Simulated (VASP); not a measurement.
# SnSe2: GW quasiparticle gap, part 5 of 5

How does the gap of SnSe2 change from the starting functional to GW? The cell is of the CdI2 type, one of the forms listed for this formula. The start is a cell from a database of measured crystal structures.

VASP 6.6.1, plane waves and PAW; the level of theory is named at each step.

So far, quasiparticle gap on the mesh (eV): step 5 (G0W0, ENCUTGW 80, bands in the sums 128) 1.18; step 7 (G0W0, ENCUTGW 120, bands in the sums 232) 1.19; step 9 (G0W0, ENCUTGW 160, bands in the sums 356) 1.22; step 11 (G0W0, ENCUTGW 200, bands in the sums 496) 1.22.

## (12) G0W0, one more run, ENCUTGW 150, bands in the sums 496

Level of this step: G0W0 on LDA; plane waves and PAW (Sn_d_GW, Se_GW) (VASP).

A run with a slip in its input follows, to show how it looks in the output.

File INCAR:

```
SYSTEM = SnSe2
PREC = Accurate
ENCUT = 300
ISMEAR = 0
SIGMA = 0.01
LREAL = .FALSE.
GGA = CA
NBANDS = 496
ALGO = EVGW0
NELMGW = 1
ENCUTGW = 150
NOMEGA = 48
PRECFOCK = Fast
NBANDSGW = 24
LWAVE = .FALSE.
LCHARG = .FALSE.
```

File POSCAR:

```
SnSe2
1.0
    3.8110000000      0.0000000000      0.0000000000
   -1.9055000000      3.3004228138      0.0000000000
    0.0000000000      0.0000000000      6.1360000000
Sn Se
1 2
Direct
    0.0000000000      0.0000000000      0.0000000000
    0.6666666667      0.3333333333      0.7425351585
    0.3333333333      0.6666666667      0.2574648415
```

File KPOINTS:

```
Automatic mesh
0
Gamma
6 6 4
0 0 0
```

The projector-augmented-wave data sets are Sn_d_GW and Se_GW (LDA family, release 64).

The run is started by

```
$ mpirun -np 4 vasp_std
```

What it wrote:

```text
[banner, memory and clock lines left out]
running    4 mpi-ranks, on    1 nodes
[...]
|                                                                             |
|           W    W    AA    RRRRR   N    N  II  N    N   GGGG   !!!           |
|           W    W   A  A   R    R  NN   N  II  NN   N  G    G  !!!           |
|           W    W  A    A  R    R  N N  N  II  N N  N  G       !!!           |
|           W WW W  AAAAAA  RRRRR   N  N N  II  N  N N  G  GGG   !            |
|           WW  WW  A    A  R   R   N   NN  II  N   NN  G    G                |
|           W    W  A    A  R    R  N    N  II  N    N   GGGG   !!!           |
|                                                                             |
|     The default for ENCUTGWSOFT is different in this version of VASP.       |
|     please manually set ENCUTGWSOFT =150 in the INCAR file.                 |
|                                                                             |

 LDA part: xc-table for (Slater(with rela. corr.)+CA(PZ))
 , standard interpolation
 found WAVECAR, reading the header
 POSCAR, INCAR and KPOINTS ok, starting setup
[...]
reading WAVECAR
 the WAVECAR file was read successfully
 initial charge from wavefunction
 available memory per node:    170.04 GB, setting MAXMEM to    174122

 The Fermi energy was updated, please check that it is located mid-gap
 values below the HOMO (VB) or above the LUMO (CB) will cause erroneous energies
 E-fermi :   3.5857

 calculate exact exchange contribution
|                                                                             |
|           W    W    AA    RRRRR   N    N  II  N    N   GGGG   !!!           |
|           W    W   A  A   R    R  NN   N  II  NN   N  G    G  !!!           |
|           W    W  A    A  R    R  N N  N  II  N N  N  G       !!!           |
|           W WW W  AAAAAA  RRRRR   N  N N  II  N  N N  G  GGG   !            |
|           WW  WW  A    A  R   R   N   NN  II  N   NN  G    G                |
|           W    W  A    A  R    R  N    N  II  N    N   GGGG   !!!           |
|                                                                             |
|     The derivative of the wavefunctions with respect to k (WAVEDER) can     |
|     not be found. You should redo the groundstate calculation using         |
|     LOPTICS=.TRUE. in order to write the WAVEDER dataset. However for       |
|     metals, the present setting is ok.                                      |
|                                                                             |

|                                                                             |
|           W    W    AA    RRRRR   N    N  II  N    N   GGGG   !!!           |
|           W    W   A  A   R    R  NN   N  II  NN   N  G    G  !!!           |
|           W    W  A    A  R    R  N N  N  II  N N  N  G       !!!           |
|           W WW W  AAAAAA  RRRRR   N  N N  II  N  N N  G  GGG   !            |
|           WW  WW  A    A  R   R   N   NN  II  N   NN  G    G                |
|           W    W  A    A  R    R  N    N  II  N    N   GGGG   !!!           |
|                                                                             |
|     Automatic setting of frequency mesh for GW failed. Frequency mesh       |
|     properly not suitable for determining QP energies. Consider             |
|     increasing number of kpoints.                                           |
|                                                                             |

energies w=
    0.000    0.000    0.586    0.000    1.169    0.000    1.748    0.000
    2.320    0.000    2.884    0.000    3.438    0.000    3.983    0.000
    4.517    0.000    5.041    0.000    5.556    0.000    6.062    0.000
    6.561    0.000    7.055    0.000    7.544    0.000    8.030    0.000
    8.516    0.000    9.004    0.000    9.495    0.000    9.992    0.000
   10.497    0.000   11.014    0.000   11.545    0.000   12.095    0.000
   12.666    0.000   13.264    0.000   13.894    0.000   14.562    0.000
   15.276    0.000   16.044    0.000   16.877    0.000   17.789    0.000
   18.798    0.000   19.922    0.000   21.190    0.000   22.637    0.000
   24.310    0.000   26.275    0.000   28.620    0.000   31.475    0.000
   35.033    0.000   39.592    0.000   45.647    0.000   54.070    0.000
   66.566    0.000   86.972    0.000  126.113    0.000  230.998    0.000
 responsefunction array rank=     336
 LDA part: xc-table for (Slater(with rela. corr.)+CA(PZ))
 , standard interpolation

 min. memory requirement per mpi rank    828.8 MB, per node   3315.0 MB

 allocating  12 responsefunctions rank=   336
 shmem allocating  48 responsefunctions rank=   336
 response function shared by NCSHMEM nodes    1
 Doing           12  frequencies on each core in blocks of           48
NQ=   1    0.0000    0.0000    0.0000,
|.........|.........|.........|.........|.........|.........|.........|.........
 performed       2379000 updates of chi_q(r,r)
 total number of BLAS operations       1865.13 Gflops
NQ=   2    0.1667   -0.0000    0.0000,
|.........|.........|.........|.........|.........|.........|.........|.........
 performed       6901000 updates of chi_q(r,r)
 total number of BLAS operations       5546.81 Gflops
NQ=   3    0.3333    0.0000    0.0000,
|.........|.........|.........|.........|.........|.........|.........|.........
 performed      11423000 updates of chi_q(r,r)
 total number of BLAS operations       9298.07 Gflops
NQ=   4    0.5000    0.0000    0.0000,
|.........|.........|.........|.........|.........|.........|.........|.........
 performed      14683000 updates of chi_q(r,r)
 total number of BLAS operations      12002.68 Gflops
NQ=   5    0.1667    0.1667    0.0000,
|.........|.........|.........|.........|.........|.........|.........|.........
 performed      19205000 updates of chi_q(r,r)
 total number of BLAS operations      15661.32 Gflops
NQ=   6    0.3333    0.1667    0.0000,
|.........|.........|.........|.........|.........|.........|.........|.........
 performed      24441000 updates of chi_q(r,r)
 total number of BLAS operations      20059.14 Gflops
NQ=   7    0.3333    0.3333    0.0000,
```

The job ended after 16 min (4 MPI ranks of AMD EPYC 7R43, shared host).

The run was cut off at its time limit.

The fault in the input: no derivatives of the orbitals. 

## (13) Summary

This step: GW series: G0W0 on LDA; plane waves and PAW (VASP 6.6.1).

Derived from the runs above.

This step gave:

| Quantity | Value |
| --- | --- |
| gap extrapolated to a complete basis | 1.249 eV |
| direct gap extrapolated to a complete basis | 1.630 eV |

Cost is wall time times ranks on a shared host, with the step that makes the empty bands. GW runs:

| level | bands | ENCUTGW (eV) | NOMEGA | k mesh | starting gap (eV) | quasiparticle gap (eV) | direct gap (eV) | cost (core minutes) |
| --- | --- | --- | --- | --- | --- | --- | --- | --- |
| G0W0 | 128 | 80 | 48 | 6x6x4 | 0.6662 | 1.175 | 1.582 | 50.51 |
| G0W0 | 232 | 120 | 48 | 6x6x4 | 0.6662 | 1.195 | 1.598 | 96.41 |
| G0W0 | 356 | 160 | 48 | 6x6x4 | 0.6662 | 1.215 | 1.612 | 168.1 |
| G0W0 | 496 | 200 | 48 | 6x6x4 | 0.6662 | 1.223 | 1.614 | 292.6 |

## (14) Summary of results

| Item | Value |
| --- | --- |
| G0W0 on LDA, 496 bands, ENCUTGW 200 eV, NOMEGA 48, mesh 6×6×4 | 0.666 → 1.223 eV |
| G0W0 on LDA, 128 bands, ENCUTGW 80 eV, NOMEGA 48, mesh 6×6×4 | 0.666 → 1.175 eV |
| gap at a complete basis (linear in ENCUTGW^-3/2) | 1.25 eV |

**Reading.** G0W0 gives a quasiparticle gap of 1.223 eV on the mesh, 0.56 eV over the LDA gap on the same mesh. On mesh and path the starting valence top lies at (0.091, 0.091, 0) and the conduction bottom at (0.5, 0, 0.318), so the starting gap is indirect. The GW mesh misses an edge: at the starting level the gap along the path is 0.19 eV smaller, and with that offset the quasiparticle gap would be about 1.03 eV. The steps of the series move the gap by +19, +21, +8 meV; the last costs 1.7 times the one before. The last step lies within a tolerance of 30 meV, picked for this account, and the last two together move the gap by +28 meV. Extrapolated from the last three points to a complete basis, the gap is 1.25 eV, +26 meV from the dearest run. The extrapolation removes the error of the response basis alone, at this mesh, ENCUT and data set. In Sn_d_GW the d shell is in the valence without all the semicore s and p states of the same shell; those stay frozen in the core, and how far that moves the GW gap wasn't tested here. Spin-orbit coupling is left out; with Sn and Se in the cell it can split or shift band edges, by an amount that depends on which atoms form them and isn't tested here. VASP warned that the automatic setting of its frequency mesh failed, and advised more k points, in all GW runs. Those values are in doubt. Not tabulated here, as repeats of values shown or as unfit to read for their mesh, reference level or band range: gaps (empty bands, relaxation); eps2 curves (empty bands); eps1 curves and static values (empty bands). The run with no derivatives of the orbitals reached its time limit and gave no result.

## Does the coarse frequency grid matter?

The main run discussed here is from an earlier part, so its input isn't shown above.

The log of the run of G0W0 on LDA for SnSe2 with 356 bands and a gap of 1.215 eV holds a warning that should have been acted on:

```text
 -----------------------------------------------------------------------------
|                                                                             |
|           W    W    AA    RRRRR   N    N  II  N    N   GGGG   !!!           |
|           W    W   A  A   R    R  NN   N  II  NN   N  G    G  !!!           |
|           W    W  A    A  R    R  N N  N  II  N N  N  G       !!!           |
|           W WW W  AAAAAA  RRRRR   N  N N  II  N  N N  G  GGG   !            |
|           WW  WW  A    A  R   R   N   NN  II  N   NN  G    G                |
|           W    W  A    A  R    R  N    N  II  N    N   GGGG   !!!           |
|                                                                             |
|     Automatic setting of frequency mesh for GW failed. Frequency mesh       |
|     properly not suitable for determining QP energies. Consider             |
|     increasing number of kpoints.                                           |
|                                                                             |
 -----------------------------------------------------------------------------
```

The input set NOMEGA = 48 and nothing else about the grid, which reaches 189 eV with a spacing of 0.57 eV near 10 eV. Its first step, 0.32 eV, is too large beside a starting gap of 0.67 eV. The warning suggests more k points, but the grid itself can be refined on the same mesh. Unless CSHIFT is set, fewer frequencies also mean a wider broadening of the response, and a wide broadening shifts the quasiparticle levels.

The rerun takes more frequencies, sets the end of the grid's dense part (OMEGAMAX), and fixes CSHIFT so that grid and broadening can be tested one at a time. After a fresh ground state and empty bands, the GW step runs with these changes:

```diff
-NOMEGA = 48
+NOMEGA = 384
+MAXMEM = 1400
+OMEGAMAX = 30
+CSHIFT = 0.2
```

MAXMEM only caps each rank's memory. All runs of the test:

| run | NOMEGA | OMEGAMAX (eV) | CSHIFT (eV) | spacing near 10 eV (eV) | grid warning | gap (eV) | wall time |
| --- | --- | --- | --- | --- | --- | --- | --- |
| first run | 48 | default | default | 0.57 | yes | 1.215 | 42 min |
| the same again | 48 | default | default | 0.57 | yes | 1.215 | 38 min |
| test | 192 | 30 | 0.4 | 0.27 | no | 1.228 | 40 min |
| test | 192 | 30 | 0.2 | 0.27 | no | 1.206 | 36 min |
| rerun | 384 | 30 | 0.2 | 0.15 | no | 1.206 | 38 min |

Doubling the grid from 192 to 384 points moves the gap by under 1 meV, and the warning is gone. Halving the broadening from 0.4 to 0.2 eV moves it by 22 meV. That leaves about 0.02 eV of doubt from the frequency integration. The first run was on 4 MPI ranks of AMD EPYC 7R43 (Zen 3), shared host. The new runs used another build of VASP 6.6.1, on 4 MPI ranks of AMD EPYC (Zen 3) in a virtual machine, shared host.

Each of these GW runs was repeated in this way:

| run | first gap (eV) | rerun (eV) | change (eV) | direct gap (eV) | NOMEGA | last doubling (eV) | wall time, on various hosts |
| --- | --- | --- | --- | --- | --- | --- | --- |
| G0W0 on LDA, 128 bands, ENCUTGW 80 eV | 1.175 | 1.171 | -0.004 | 1.582 → 1.574 | 48 → 384 | +0.007 | 12 min (4 ranks) → 6.5 min (16 ranks) |
| G0W0 on LDA, 232 bands, ENCUTGW 120 eV | 1.195 | 1.190 | -0.005 | 1.598 → 1.588 | 48 → 384 | +0.001 | 24 min (4 ranks) → 7.4 min (16 ranks) |
| G0W0 on LDA, 356 bands, ENCUTGW 160 eV | 1.215 | 1.206 | -0.009 | 1.612 → 1.599 | 48 → 384 | 0.000 | 42 min (4 ranks) → 38 min (4 ranks) |
| G0W0 on LDA, 496 bands, ENCUTGW 200 eV | 1.223 | 1.219 | -0.004 | 1.614 → 1.605 | 48 → 384 | -0.001 | 73 min (4 ranks) → 30 min (31 ranks) |

The largest change is 0.009 eV, so the coarse grid happened to matter little for the gaps themselves, which only the reruns could show. Differences between these gaps change by up to 0.005 eV. Convergence in the bands, the response cutoff and the k mesh is a separate matter, which this test doesn't settle.

[Lines on the potential files, build, host, timing and source positions are cut from VASP's logs without a mark.]

[Logs are printed without paths, hosts, clocks, repeated set-up lines and the standing remarks that a program may print on its own settings, such as how far it seeks lower states.]

[Hosts, paths, dates, database ids (printed as entryN), source tags and the programs' standing remarks are cut or masked in the printed files.]

[Pressures printed for these runs are not shown converged in the cutoff: they can be off by several GPa and have the wrong sign.]
